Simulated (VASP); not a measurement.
Input of a VASP 6.6.1 run:

Contents of INCAR:

```
  PREC = Accurate
  ENCUT = 520
  EDIFF = 1E-8
  ISMEAR = 1
  SIGMA = 0.2
  LREAL = False
  LASPH = True
  NELM = 80
  ALGO = Normal
  ISIF = 2
  LWAVE = False
  LCHARG = False
  LDIPOL = True
  IDIPOL = 3
  DIPOL = 0.5 0.5 0.236
  GGA = PE
  IBRION = 8
  NSW = 1
```

KPOINTS

```
regular mesh
0
Gamma
  9 9 1
```

File POSCAR:

```
Ag2Au
1.0
    2.8498812357      0.0000000000      0.0000000000
   -1.4249406179      2.4680695478      0.0000000000
    0.0000000000      0.0000000000     33.2223572600
Ag Au
2 1
Direct
    0.0000000000      0.0000000000      0.1601258045
    0.6666666667      0.3333333333      0.3127840459
    0.3333333333      0.6666666667      0.2364549252
```

Potentials or basis: VASP PAW PBE potentials, release 64 (Ag, Au).

Run with:

```sh
$ cat potpaw_PBE.64/Ag/POTCAR potpaw_PBE.64/Au/POTCAR > POTCAR
$ mpirun -np 1 vasp_std > vasp.out
```

Question: Predict the highest phonon frequency at Γ, LO-TO splitting left out.

Answer: 114 cm⁻¹.

Question: What does it give for the most unstable mode?

Answer: 104i cm⁻¹.

Phonon frequencies in cm⁻¹ (negative: imaginary):
```tsv
q point	frequencies
(0.000, 0.000, 0.000)	-104 0 0 23 23 37 37 71 114
```

Caveat: some modes are imaginary.

Run time: the PBE phonon run behind this took 14 min on one MPI rank of AMD EPYC 9R45 (Zen 5). The host was shared with other jobs, which can slow a run.

A second look at the settings:

There is a fault in the input of the VASP run above. The input combines linear response with the dipole correction (LDIPOL). VASP 6.6.1 accepts that, but its response along the slab's normal is then wrong, which can show as a false mode. The response step should run without the correction, or use finite differences.

The run was repeated with LDIPOL, IDIPOL and DIPOL removed from the response step, and nothing else changed.

|  | first run | second run |
| --- | --- | --- |
| lowest mode of the calculated cell (cm⁻¹) | -104 | 0 |
| highest mode of the calculated cell (cm⁻¹) | 114 | 95 |

A negative frequency stands for an imaginary one. With the change the lowest mode rises by 104 cm⁻¹ and the highest mode falls by 19 cm⁻¹ (17 %). As far as this setting goes, the second run's values are the better ones. The other settings and the input cell are as before, and weren't tested.

Both runs used VASP 6.6.1, the later one in a build with local bug fixes that don't change this comparison. The second took 11 min on one core of an Intel Xeon 6975P-C, on a shared host.
